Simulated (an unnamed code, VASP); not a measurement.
# Cross-check of W2N between VASP and the unnamed code

Aim: how closely do two programs agree when they are given the same cell, functional and k mesh? The cell is taken from a series of runs on this material, whose earlier steps may have relaxed, scaled, displaced or heated it; both programs get it as it stands.

Calculated with the unnamed code; plane waves, with VASP 6.6.1 beside it; PBE.

### Step 1. The structure

The cell holds 3 atoms: 1 N and 2 W. Its edges and angles: a = 2.807 Å, b = 2.787 Å, c = 29.624 Å, α = 90.0°, β = 90.0°, γ = 120.2°. Vacuum lies along c.

### Step 2. VASP: zone-centre phonons, PBE

Second derivatives magnify differences that forces hide, and they need a tight electronic threshold.

Lines of VASP's logs that name or quote its potential files are left out.

File INCAR:

```
SYSTEM = W2N
PREC = Accurate
ENCUT = 600
EDIFF = 1E-08
NELM = 120
ISMEAR = 1
SIGMA = 0.2
LREAL = .FALSE.
ALGO = Normal
GGA = PE
NBANDS = 14
LASPH = .TRUE.
LORBIT = 11
LWAVE = .FALSE.
LCHARG = .FALSE.
ISIF = 2
LDIPOL = .TRUE.
IDIPOL = 3
DIPOL = 0.5 0.5 0.338
LVHAR = .TRUE.
IBRION = 8
GGA_COMPAT = .FALSE.
NELMDL = -8
KPAR = 2
```

File POSCAR:

```
W2N
1.0
    2.8074703605      0.0000000000      0.0000000000
   -1.4037351803      2.4072679729      0.0000000000
    0.0000000000      0.0000000000     29.6237063742
N W
1 2
Direct
    0.0000000000      0.0000000000      0.3375674831
    0.3342599345      0.6685198690      0.3863411911
    0.6657400655      0.3314801310      0.2887937751
```

File KPOINTS:

```
Automatic mesh
0
Gamma
18 18 1
0 0 0
```

PAW data sets: N and W (PBE family, release 64).

The run is started by

```sh
mpirun -np 2 vasp_std
```

Numbers of over 12 decimals in the logs are rounded to 6 here.

The log of the run:

```text
[banner, memory and clock lines left out]
running    2 mpi-ranks, on    1 nodes
 distrk:  each k-point on    1 cores,    2 groups
 distr:  one band on    1 cores,    1 groups

 POSCAR found type information on POSCAR N W
 POSCAR found :  2 types and       3 ions
 LDA part: xc-table for (Slater+PW92), standard interpolation
 POSCAR, INCAR and KPOINTS ok, starting setup
 FFT: planning ... GRIDC
 FFT: planning ... GRID_SOFT
 FFT: planning ... GRID
 WAVECAR not read
 entering main loop
       N       E                     dE             d eps       ncg     rms          rms(c)
DAV:   1     0.125011836109E+03    0.12501E+03   -0.59008E+03  2548   0.953E+02
DAV:   2    -0.177474411221E+02   -0.14276E+03   -0.13489E+03  4518   0.197E+02
DAV:   3    -0.345361186963E+02   -0.16789E+02   -0.16415E+02  3574   0.816E+01
DAV:   4    -0.351140364895E+02   -0.57792E+00   -0.56998E+00  3584   0.173E+01
DAV:   5    -0.351314294501E+02   -0.17393E-01   -0.17374E-01  3692   0.249E+00
DAV:   6    -0.351320960039E+02   -0.66655E-03   -0.66642E-03  3894   0.410E-01
DAV:   7    -0.351321034206E+02   -0.74167E-05   -0.74164E-05  3710   0.394E-02
DAV:   8    -0.351321036389E+02   -0.21835E-06   -0.21810E-06  3770   0.513E-03    0.324E+01
DAV:   9    -0.319728598631E+02    0.31592E+01   -0.14779E+01  3744   0.277E+01    0.128E+01
DAV:  10    -0.316039246023E+02    0.36894E+00   -0.24871E+00  3498   0.129E+01    0.734E+00
DAV:  11    -0.315006228910E+02    0.10330E+00   -0.51020E-01  3646   0.589E+00    0.105E+00
DAV:  12    -0.314917637191E+02    0.88592E-02   -0.43531E-02  3266   0.162E+00    0.620E-01
DAV:  13    -0.314910630672E+02    0.70065E-03   -0.39512E-03  3506   0.458E-01    0.789E-02
DAV:  14    -0.314909273754E+02    0.13569E-03   -0.28248E-04  3418   0.142E-01    0.374E-02
[...]
DAV:  22    -0.314910139293E+02   -0.56126E-05   -0.24527E-07  2914   0.138E-03    0.255E-04
DAV:  23    -0.314910168846E+02   -0.29553E-05   -0.70234E-08  2564   0.598E-04    0.122E-04
DAV:  24    -0.314910183342E+02   -0.14496E-05   -0.42830E-08  2530   0.460E-04    0.940E-05
DAV:  25    -0.314910187549E+02   -0.42062E-06   -0.64656E-09  2264   0.243E-04    0.598E-05
DAV:  26    -0.314910188973E+02   -0.14241E-06   -0.20748E-09  1954   0.136E-04    0.648E-05
DAV:  27    -0.314910189229E+02   -0.25607E-07   -0.31103E-10  1580   0.786E-05    0.147E-05
DAV:  28    -0.314910189429E+02   -0.20012E-07   -0.24659E-10  1646   0.510E-05    0.898E-06
DAV:  29    -0.314910189490E+02   -0.60741E-08   -0.41535E-11  1436   0.274E-05
   1 F= -.31491019E+02 E0= -.31491456E+02  d E =0.131063E-02
 Linear response reoptimize wavefunctions to high precision
DAV:   1    -0.314910189508E+02   -0.17874E-08    0.49591E-12  1952   0.167E-05
DAV:   2    -0.314910189508E+02   -0.55479E-10    0.24148E-11  1412   0.613E-06
 Linear response DOF=           6
 Linear response progress:
  Degree of freedom:   1/  6
       N       E                     dE             d eps       ncg     rms          rms(c)
RMM:   1    -0.224377808459E+00   -0.22438E+00    0.19779E-01  5751   0.317E+00
RMM:   2    -0.225123474084E+00   -0.74567E-03   -0.98380E-03  4125   0.689E-01    0.250E-01
RMM:   3    -0.226264431696E+00   -0.11410E-02   -0.12938E-03  4249   0.206E-01    0.136E-01
RMM:   4    -0.227902635038E+00   -0.16382E-02   -0.56115E-04  3915   0.154E-01    0.267E-02
RMM:   5    -0.227849067065E+00    0.53568E-04   -0.39732E-05  4602   0.410E-02    0.432E-03
RMM:   6    -0.227795548596E+00    0.53518E-04   -0.26274E-06  4540   0.870E-03    0.950E-04
RMM:   7    -0.227784993812E+00    0.10555E-04   -0.97523E-08  4683   0.183E-03    0.383E-04
RMM:   8    -0.227784558644E+00    0.43517E-06    0.21235E-09  4778   0.491E-04    0.972E-05
RMM:   9    -0.227784885503E+00   -0.32686E-06    0.17451E-07  4827   0.151E-04    0.254E-05
RMM:  10    -0.227784657050E+00    0.22845E-06   -0.21917E-08  4830   0.598E-05    0.815E-06
RMM:  11    -0.227784759633E+00   -0.10258E-06   -0.36003E-08  4660   0.311E-05    0.174E-06
RMM:  12    -0.227784752361E+00    0.72714E-08    0.14175E-08  5008   0.167E-05    0.729E-07
 first order change of Fermi-energy   0.40208E-04
 force on displaced ion       1 direction 1 :  -4.769   0.000   0.000
 Linear response progress:
  Degree of freedom:   2/  6
       N       E                     dE             d eps       ncg     rms          rms(c)
RMM:   1    -0.224736351921E+00   -0.22474E+00    0.19042E-01  5761   0.316E+00
RMM:   2    -0.225061483329E+00   -0.32513E-03   -0.10034E-02  4124   0.680E-01    0.249E-01
RMM:   3    -0.226222967780E+00   -0.11615E-02   -0.13082E-03  4238   0.205E-01    0.136E-01
RMM:   4    -0.227876006228E+00   -0.16530E-02   -0.54760E-04  3917   0.152E-01    0.297E-02
RMM:   5    -0.227959995172E+00   -0.83989E-04   -0.10023E-04  4433   0.546E-02    0.482E-02
RMM:   6    -0.227818565692E+00    0.14143E-03   -0.39196E-05  4282   0.326E-02    0.354E-03
RMM:   7    -0.227767208864E+00    0.51357E-04   -0.36657E-06  4468   0.863E-03    0.864E-04
RMM:   8    -0.227765591696E+00    0.16172E-05   -0.19899E-07  4730   0.199E-03    0.426E-04
RMM:   9    -0.227762039255E+00    0.35524E-05    0.15292E-08  4649   0.638E-04    0.112E-04
RMM:  10    -0.227762514290E+00   -0.47503E-06    0.23874E-08  4985   0.192E-04    0.424E-05
RMM:  11    -0.227762357677E+00    0.15661E-06    0.23704E-08  4712   0.781E-05    0.137E-05
[...]
RMM:  10    -0.270365323329E+00   -0.23496E-04   -0.18215E-06  4375   0.364E-03    0.770E-04
RMM:  11    -0.270375039110E+00   -0.97158E-05   -0.48714E-07  4688   0.236E-03    0.448E-04
RMM:  12    -0.270373856919E+00    0.11822E-05   -0.96636E-07  4698   0.171E-03    0.351E-04
RMM:  13    -0.270371057330E+00    0.27996E-05   -0.30952E-07  4654   0.926E-04    0.117E-04
RMM:  14    -0.270370018357E+00    0.10390E-05    0.46809E-07  4618   0.382E-04    0.632E-05
RMM:  15    -0.270368155426E+00    0.18629E-05   -0.48904E-08  4594   0.407E-04    0.334E-05
RMM:  16    -0.270367458419E+00    0.69701E-06    0.15621E-07  4557   0.138E-04    0.215E-05
RMM:  17    -0.270367267745E+00    0.19067E-06   -0.59941E-08  4586   0.845E-05    0.518E-06
RMM:  18    -0.270367301650E+00   -0.33905E-07   -0.10048E-08  4629   0.547E-05    0.969E-06
RMM:  19    -0.270367370039E+00   -0.68389E-07    0.87598E-09  4493   0.358E-05    0.770E-06
RMM:  20    -0.270367492903E+00   -0.12286E-06    0.34966E-09  4342   0.221E-05    0.502E-06
RMM:  21    -0.270367661827E+00   -0.16892E-06   -0.57688E-09  4379   0.187E-05    0.290E-06
RMM:  22    -0.270367756145E+00   -0.94318E-07    0.70071E-09  4265   0.153E-05    0.912E-07
RMM:  23    -0.270367771614E+00   -0.15470E-07    0.50273E-09  4399   0.107E-05    0.468E-07
RMM:  24    -0.270367776717E+00   -0.51029E-08    0.62348E-09  3523   0.105E-05    0.165E-07
 first order change of Fermi-energy   0.94631E-02
 force on displaced ion       1 direction 3 :   0.000  -0.062 -14.235
 Linear response progress:
  Degree of freedom:   4/  6
       N       E                     dE             d eps       ncg     rms          rms(c)
RMM:   1    -0.109712029421E+00   -0.10971E+00   -0.98260E-02  7699   0.202E+00
RMM:   2    -0.106996425395E+00    0.27156E-02   -0.41701E-03  7068   0.422E-01    0.196E-01
RMM:   3    -0.105928994251E+00    0.10674E-02   -0.61172E-04  7527   0.133E-01    0.116E-01
RMM:   4    -0.105316410849E+00    0.61258E-03   -0.63049E-04  7421   0.152E-01    0.188E-02
RMM:   5    -0.105333743045E+00   -0.17332E-04   -0.35029E-05  8426   0.221E-02    0.867E-03
RMM:   6    -0.105332032833E+00    0.17102E-05   -0.46614E-06  8125   0.912E-03    0.431E-03
RMM:   7    -0.105331945641E+00    0.87192E-07   -0.56916E-07  7958   0.345E-03    0.881E-04
RMM:   8    -0.105330836856E+00    0.11088E-05    0.60953E-08  8730   0.124E-03    0.186E-04
RMM:   9    -0.105330509552E+00    0.32730E-06   -0.64420E-08  8821   0.299E-04    0.822E-05
RMM:  10    -0.105330361220E+00    0.14833E-06    0.54924E-08  8694   0.122E-04    0.206E-05
RMM:  11    -0.105330362638E+00   -0.14186E-08   -0.99671E-09  9180   0.459E-05    0.574E-06
 first order change of Fermi-energy  -0.65546E-03
 force on displaced ion       2 direction 1 :  -3.817   0.017   0.001
 Linear response progress:
  Degree of freedom:   5/  6
       N       E                     dE             d eps       ncg     rms          rms(c)
RMM:   1    -0.109912899778E+00   -0.10991E+00   -0.99096E-02  4260   0.202E+00
RMM:   2    -0.107132323155E+00    0.27806E-02   -0.41663E-03  3907   0.423E-01    0.197E-01
RMM:   3    -0.106037126361E+00    0.10952E-02   -0.61508E-04  4165   0.134E-01    0.116E-01
RMM:   4    -0.105418750937E+00    0.61838E-03   -0.65276E-04  4106   0.154E-01    0.208E-02
RMM:   5    -0.105477501659E+00   -0.58751E-04   -0.65111E-05  4587   0.334E-02    0.346E-02
RMM:   6    -0.105428412888E+00    0.49089E-04   -0.23037E-05  4341   0.226E-02    0.221E-03
RMM:   7    -0.105429223519E+00   -0.81063E-06   -0.20960E-06  4676   0.519E-03    0.902E-04
RMM:   8    -0.105428596617E+00    0.62690E-06   -0.13384E-07  4758   0.123E-03    0.535E-04
RMM:   9    -0.105427836949E+00    0.75967E-06   -0.38721E-08  4623   0.603E-04    0.108E-04
RMM:  10    -0.105427717839E+00    0.11911E-06   -0.41449E-08  5052   0.173E-04    0.431E-05
RMM:  11    -0.105427645294E+00    0.72545E-07   -0.14932E-08  4749   0.801E-05    0.112E-05
RMM:  12    -0.105427651281E+00   -0.59876E-08   -0.18368E-08  5026   0.295E-05    0.491E-06
 first order change of Fermi-energy  -0.10165E-01
 force on displaced ion       2 direction 2 :   0.000  -3.980  -0.121
 Linear response progress:
  Degree of freedom:   6/  6
       N       E                     dE             d eps       ncg     rms          rms(c)
RMM:   1    -0.187775946796E+00   -0.18778E+00   -0.48455E-03  6781   0.287E+00
RMM:   2    -0.182409257048E+00    0.53667E-02   -0.16165E-02  4103   0.105E+00    0.884E-01
RMM:   3    -0.546747639883E+00   -0.36434E+00   -0.31959E-01  5667   0.226E+00    0.293E+00
RMM:   4    -0.149049881142E+00    0.39770E+00   -0.15789E-01  5047   0.168E+00    0.323E-01
RMM:   5    -0.148597388017E+00    0.45249E-03   -0.42655E-03  4547   0.319E-01    0.776E-02
RMM:   6    -0.148819690149E+00   -0.22230E-03   -0.18112E-04  4428   0.713E-02    0.281E-02
RMM:   7    -0.148916696998E+00   -0.97007E-04   -0.20614E-05  4560   0.263E-02    0.131E-02
RMM:   8    -0.148970838073E+00   -0.54141E-04   -0.49755E-06  4726   0.105E-02    0.477E-03
RMM:   9    -0.149011154325E+00   -0.40316E-04   -0.10532E-06  4759   0.493E-03    0.259E-03
RMM:  10    -0.149063281483E+00   -0.52127E-04    0.34002E-07  4549   0.458E-03    0.980E-04
RMM:  11    -0.149070764939E+00   -0.74835E-05    0.42178E-07  4738   0.229E-03    0.496E-04
RMM:  12    -0.149086213783E+00   -0.15449E-04   -0.69241E-07  4611   0.218E-03    0.265E-04
RMM:  13    -0.149084891420E+00    0.13224E-05   -0.21577E-08  4710   0.109E-03    0.165E-04
RMM:  14    -0.149082520283E+00    0.23711E-05    0.19775E-07  4699   0.949E-04    0.804E-05
[...]
RMM:  18    -0.149079082515E+00    0.11906E-06    0.71659E-08  4525   0.928E-05    0.984E-06
RMM:  19    -0.149079096988E+00   -0.14474E-07    0.12357E-07  4739   0.470E-05    0.837E-06
RMM:  20    -0.149079212799E+00   -0.11581E-06    0.94869E-08  4526   0.354E-05    0.632E-06
RMM:  21    -0.149079421475E+00   -0.20868E-06    0.77902E-08  4356   0.262E-05    0.465E-06
RMM:  22    -0.149079647858E+00   -0.22638E-06    0.56695E-08  4199   0.257E-05    0.205E-06
RMM:  23    -0.149079699991E+00   -0.52133E-07    0.10939E-07  4439   0.180E-05    0.854E-07
RMM:  24    -0.149079742664E+00   -0.42673E-07    0.67871E-08  4196   0.168E-05    0.232E-07
RMM:  25    -0.149079740252E+00    0.24115E-08    0.74876E-08  2461   0.147E-05    0.159E-07
 first order change of Fermi-energy  -0.44716E+00
 force on displaced ion       2 direction 3 :   0.000  -0.109 -13.442
 Linear response finished
```

From OUTCAR (step 2):

```text
ion  position               nearest neighbor table
   1  0.000  0.000  0.338-   2 2.16   3 2.16   2 2.17   3 2.17   2 2.17   3 2.17
   2  0.334  0.669  0.386-   1 2.16   1 2.17   1 2.17   3 3.30   3 3.31   3 3.31
   3  0.666  0.331  0.289-   1 2.16   1 2.17   1 2.17   2 3.30   2 3.31   2 3.31

  LATTYP: Found a base centered orthorhombic cell.
 ALAT       =     2.8074703605
 B/A-ratio  =     1.7149017897
 C/A-ratio  =    10.5517432316

 Subroutine GETGRP returns: Found  4 space group operations
 (whereof  2 operations were pure point group operations)

The static configuration has the point symmetry C_1h.
 The point group associated with its full space group is C_2h.

 Found     91 irreducible k-points:

   k-points           NKPTS =     91   k-points in BZ     NKDIM =     91   number of bands    NBANDS=     14

   dimension x,y,z NGX =    24 NGY =   24 NGZ =  240
   dimension x,y,z NGXF=    48 NGYF=   48 NGZF=  480

   ENCUT  =  600.0 eV  44.10 Ry    6.64 a.u.   5.61  5.57 59.17*2*pi/ulx,y,z

   NELECT =      17.0000    total number of electrons

 k-points in reciprocal lattice and weights: Automatic mesh
   0.00000000  0.00000000  0.00000000       0.003
   0.05555556  0.00000000  0.00000000       0.012
   0.11111111  0.00000000  0.00000000       0.012
   0.16666667 -0.00000000  0.00000000       0.012
   0.22222222 -0.00000000  0.00000000       0.012
   0.27777778 -0.00000000  0.00000000       0.012
   0.33333333  0.00000000  0.00000000       0.012
   0.38888889  0.00000000  0.00000000       0.012
   0.44444444 -0.00000000  0.00000000       0.012
[...]
0.11111111  0.44444444  0.00000000       0.006
   0.00000000  0.50000000  0.00000000       0.003

 dipolmoment           0.000000      0.000000     -0.000000 electrons x Angstroem

 average (electrostatic) potential at core
       1 -73.3592       2 -49.0171       3 -49.0171

  Total       -1.5132061     -0.9548976     -0.0849051      0.0000000      0.0027922     -0.0000000
  in kB      -12.1095959     -7.6416719     -0.6794622      0.0000000      0.0223445     -0.0000000
  external PRESSURE =      -6.8102433 kB  Pullay stress =       0.0000000 kB

  energy-cutoff  :      600.00
  volume of cell :      200.21
      direct lattice vectors                 reciprocal lattice vectors
     2.807470360  0.000000000  0.000000000     0.356192540  0.207704338  0.000000000
    -1.403735180  2.407267973  0.000000000     0.000000000  0.415408675  0.000000000
     0.000000000  0.000000000 29.623706374     0.000000000  0.000000000  0.033756748

 POSITION                                       TOTAL-FORCE (eV/Angst)
 -----------------------------------------------------------------------------------
      0.00000      0.00000     10.00000         0.000000      0.000000      0.000000
     -0.00000      1.60931     11.44486        -0.000000      0.000992     -0.017313
      1.40374      0.79796      8.55514         0.000000     -0.000992      0.017313
 -----------------------------------------------------------------------------------
    total drift:                               -0.000000      0.000000     -0.000005

 Eigenvectors and eigenvalues of the dynamical matrix
 ----------------------------------------------------

   1 f  =   16.333647 THz   102.627329 2PiTHz  544.831810 cm-1    67.550505 meV
             X         Y         Z           dx          dy          dz
      0.000000  0.000000 10.000000    -0.000000    0.006805    0.965260
     -0.000000  1.609306 11.444858     0.000000   -0.001031   -0.184696
      1.403735  0.797962  8.555142     0.000000   -0.001031   -0.184696

   2 f  =    9.295502 THz    58.405359 2PiTHz  310.064556 cm-1    38.443088 meV
             X         Y         Z           dx          dy          dz
      0.000000  0.000000 10.000000    -0.981510    0.000000   -0.000000
     -0.000000  1.609306 11.444858     0.135349   -0.000000    0.000000
      1.403735  0.797962  8.555142     0.135349   -0.000000    0.000000

   3 f  =    9.293499 THz    58.392778 2PiTHz  309.997766 cm-1    38.434807 meV
             X         Y         Z           dx          dy          dz
      0.000000  0.000000 10.000000    -0.000000   -0.981595    0.006565
     -0.000000  1.609306 11.444858     0.000000    0.134948   -0.001679
      1.403735  0.797962  8.555142     0.000000    0.134948   -0.001679

   4 f  =    4.337942 THz    27.256092 2PiTHz  144.698162 cm-1    17.940277 meV
             X         Y         Z           dx          dy          dz
      0.000000  0.000000 10.000000    -0.000000   -0.000000    0.000000
     -0.000000  1.609306 11.444858    -0.000000    0.015237    0.706943
      1.403735  0.797962  8.555142     0.000000   -0.015237   -0.706943

   5 f  =    2.725831 THz    17.126902 2PiTHz   90.923937 cm-1    11.273126 meV
             X         Y         Z           dx          dy          dz
      0.000000  0.000000 10.000000     0.000000    0.000000   -0.000000
     -0.000000  1.609306 11.444858     0.000000   -0.706943    0.015237
      1.403735  0.797962  8.555142    -0.000000    0.706943   -0.015237

   6 f  =    2.642628 THz    16.604124 2PiTHz   88.148594 cm-1    10.929028 meV
             X         Y         Z           dx          dy          dz
      0.000000  0.000000 10.000000     0.000000    0.000000   -0.000000
     -0.000000  1.609306 11.444858     0.707107    0.000000   -0.000000
      1.403735  0.797962  8.555142    -0.707107   -0.000000    0.000000

   7 f/i=    0.001029 THz     0.006463 2PiTHz    0.034310 cm-1     0.004254 meV
             X         Y         Z           dx          dy          dz
      0.000000  0.000000 10.000000     0.191413    0.000000   -0.000000
     -0.000000  1.609306 11.444858     0.694032    0.000000   -0.000000
      1.403735  0.797962  8.555142     0.694032    0.000000   -0.000000

   8 f/i=    0.006335 THz     0.039806 2PiTHz    0.211326 cm-1     0.026201 meV
             X         Y         Z           dx          dy          dz
      0.000000  0.000000 10.000000    -0.000000    0.190852   -0.000348
     -0.000000  1.609306 11.444858    -0.000000    0.694108   -0.001267
      1.403735  0.797962  8.555142    -0.000000    0.694108   -0.001267

   9 f/i=    1.170826 THz     7.356518 2PiTHz   39.054559 cm-1     4.842146 meV
             X         Y         Z           dx          dy          dz
      0.000000  0.000000 10.000000     0.000000    0.000219   -0.261209
     -0.000000  1.609306 11.444858     0.000000   -0.001342   -0.682556
      1.403735  0.797962  8.555142     0.000000   -0.001342   -0.682556

 ELASTIC MODULI CONTR FROM IONIC RELAXATION (kBar)
 Direction    XX          YY          ZZ          XY          YZ          ZX
 --------------------------------------------------------------------------------
 XX        -307.3024   -280.7747   -372.8560      0.0000     26.6940     -0.0000
 YY        -280.7747   -306.1072   -374.3860      0.0000    -31.8640      0.0000
 ZZ        -372.8560   -374.3860   -475.3268      0.0000     -5.8741      0.0000
 XY           0.0000      0.0000      0.0000     -1.1477      0.0000     12.0523
 YZ          26.6940    -31.8640     -5.8741      0.0000    -66.1568      0.0000
 ZX          -0.0000      0.0000      0.0000     12.0523      0.0000   -126.5608
 --------------------------------------------------------------------------------

 vacuum level on the upper side and lower side of the slab         2.613         2.613
```

This run has no spin polarisation, so a moment on W, if there is one, isn't seen. Its electron count is odd, so without a moment it is a metal by construction. Energies printed during the response cycles are not total energies of the cell. The data set W keeps the semicore shell frozen, which is cheaper and a little less accurate.

### A fault in the set-up: the dipole correction in a response run

The input of VASP's phonon run in step 2 combines linear response (IBRION = 8) with the dipole correction (LDIPOL). VASP doesn't warn of that, but in this version the combination can spoil the modes that move atoms along the normal. The modes show it: a free slab can be moved in any direction at no cost, so three of them must be zero, yet only two lie within 10 cm⁻¹ of zero.

The rerun leaves the dipole correction out. Changes to INCAR:

```diff
-LDIPOL = .TRUE.
-IDIPOL = 3
-DIPOL = 0.5 0.5 0.338
-LVHAR = .TRUE.
-KPAR = 2
+KPAR = 4
```

KPAR shares the k points among the ranks. The runs side by side:

| run | LDIPOL |
| --- | --- |
| first run | on |
| rerun | off |
| finite displacements | on |

The modes in cm⁻¹, with imaginary ones negative and each column sorted, so that a row need not be the same vibration throughout:

| no. | first run | rerun | finite displacements |
| --- | --- | --- | --- |
| 1 | -39.1 | -0.2 | 0.0 |
| 2 | -0.2 | -0.1 | 0.0 |
| 3 | 0.0 | 0.0 | 0.0 |
| 4 | 88.1 | 88.1 | 88.1 |
| 5 | 90.9 | 90.9 | 90.8 |
| 6 | 144.7 | 144.7 | 144.7 |
| 7 | 310.0 | 310.0 | 309.6 |
| 8 | 310.1 | 310.1 | 309.8 |
| 9 | 544.8 | 594.4 | 594.6 |

Finite displacements (IBRION = 6) are an independent check, and do work with the dipole correction. Row by row, the rerun and that check differ by at most 0.4 cm⁻¹. The first run was on 2 MPI ranks of Intel Xeon 6975P-C (Granite Rapids), shared host. The new runs used another build of VASP 6.6.1, on 4 MPI ranks of AMD EPYC (Zen 3) in a virtual machine, shared host.

Row by row, the first run and the rerun differ most at no. 1 (-39.1 against -0.2 cm⁻¹) and no. 9 (544.8 against 594.4 cm⁻¹). The new values replace the first ones. The other numbers above are still those of the first settings.

(Part 1 of 2 ends here.)

[Lines on the potential files, build, host, timing and source positions are cut from VASP's logs without a mark.]

[Logs are printed without paths, hosts, clocks, repeated set-up lines and the standing remarks that a program may print on its own settings, such as how far it seeks lower states.]

[Hosts, paths, dates, database ids (printed as entryN), source tags and the programs' standing remarks are cut or masked in the printed files.]

[VASP runs that did not converge can be left out without a line of their own.]
